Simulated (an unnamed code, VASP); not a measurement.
One calculation of Ir3Ru4, two programs

```
CELL_PARAMETERS angstrom
4.85681 0.00000 0.00000
0.00000 4.85681 0.00000
0.00000 0.00000 4.85681
ATOMIC_POSITIONS crystal
Ru 0.50000 0.00000 0.00000
Ru 0.00000 0.50000 0.00000
Ru 0.00000 0.00000 0.50000
Ru 0.50000 0.50000 0.50000
Ir 0.00000 0.50000 0.50000
Ir 0.50000 0.00000 0.50000
Ir 0.50000 0.50000 0.00000
```

Alike in both runs: task relaxation of cell and atoms; functional PBE; k mesh 4 × 4 × 4; occupations gaussian, width 0.1 eV; no spin polarisation.

|  | VASP | unnamed code |
| --- | --- | --- |
| version | VASP 6.6.1 | unnamed code |
| potentials or method | VASP PAW PBE potentials, release 64 (Ru_pv, Ir), cutoff 600 eV | scalar-relativistic, plane waves, PAW |
| valence electrons in the cell | 83 | 115 |

```tsv
	VASP	unnamed code	unnamed code less VASP
gap on the k mesh at the Fermi level, each at its own relaxed structure (eV)	none	none	-
relaxed volume (Å³/atom)	17.91	17.88	-0.028
relaxed cell length with the largest relative difference (Å)	5.005	5.002	-0.0026
```

A gap of «none» marks a metal or a gap that the smearing closes. VASP's potentials hold 83 valence electrons a cell and the unnamed code's 115, so a difference there can come from the potentials and not from the codes.

Spin-orbit coupling is off throughout. Noted on VASP's run: too few bands were computed for a metal, which may touch its energy and stress.

How long it took:

|  | VASP | unnamed code |
| --- | --- | --- |
| wall time | not given | 16 s |
| run on | 1 core | 1 thread |
| processor | Intel Xeon Platinum 8259CL (Skylake/Cascade Lake) | Intel Xeon 6975P-C (Granite Rapids) |
| launch command | `mpirun -np 1 vasp_std > vasp.out` | `dft run input.yaml --threads 1 --pin off --max-ram 2560MiB --backend cpu --events-out ev --progress --plain --runs-dir out` |

Each time is that of a single run on a shared host, so it is rough. The unnamed code's time covers its whole relaxation, of 5 steps. The unnamed code was a development build.

Refining the calculation:

There is a warning in the output of the VASP run above:

```
Your highest band is occupied at some k-points! Unless you are
performing a calculation for an insulator or semiconductor, without
unoccupied bands, you have included TOO FEW BANDS!! Please increase
the parameter NBANDS in file INCAR to ensure that the highest band
is unoccupied at all k-points. It is always recommended to include
a few unoccupied bands to accelerate the convergence of
molecular-dynamics runs (even for insulators or semiconductors),
since the presence of unoccupied bands improves wavefunction
prediction and helps to suppress 'band-crossings'.
```

With 49 bands the highest one wasn't always empty. A run without an empty band can't tell whether further states should be occupied, and if they should, its results are off.

The run was repeated with this line in the INCAR, and nothing else changed:

```
NBANDS = 69
```

The warning no longer appears.

|  | first run | second run |
| --- | --- | --- |
| relaxed volume per atom (Å³) | 17.91 | 17.91 |
| relaxed length of the first cell vector (Å) | 5.005 | 5.005 |

Here the values hardly move, which could only be known by checking.

Both runs used VASP 6.6.1, the later one in a build with local bug fixes.
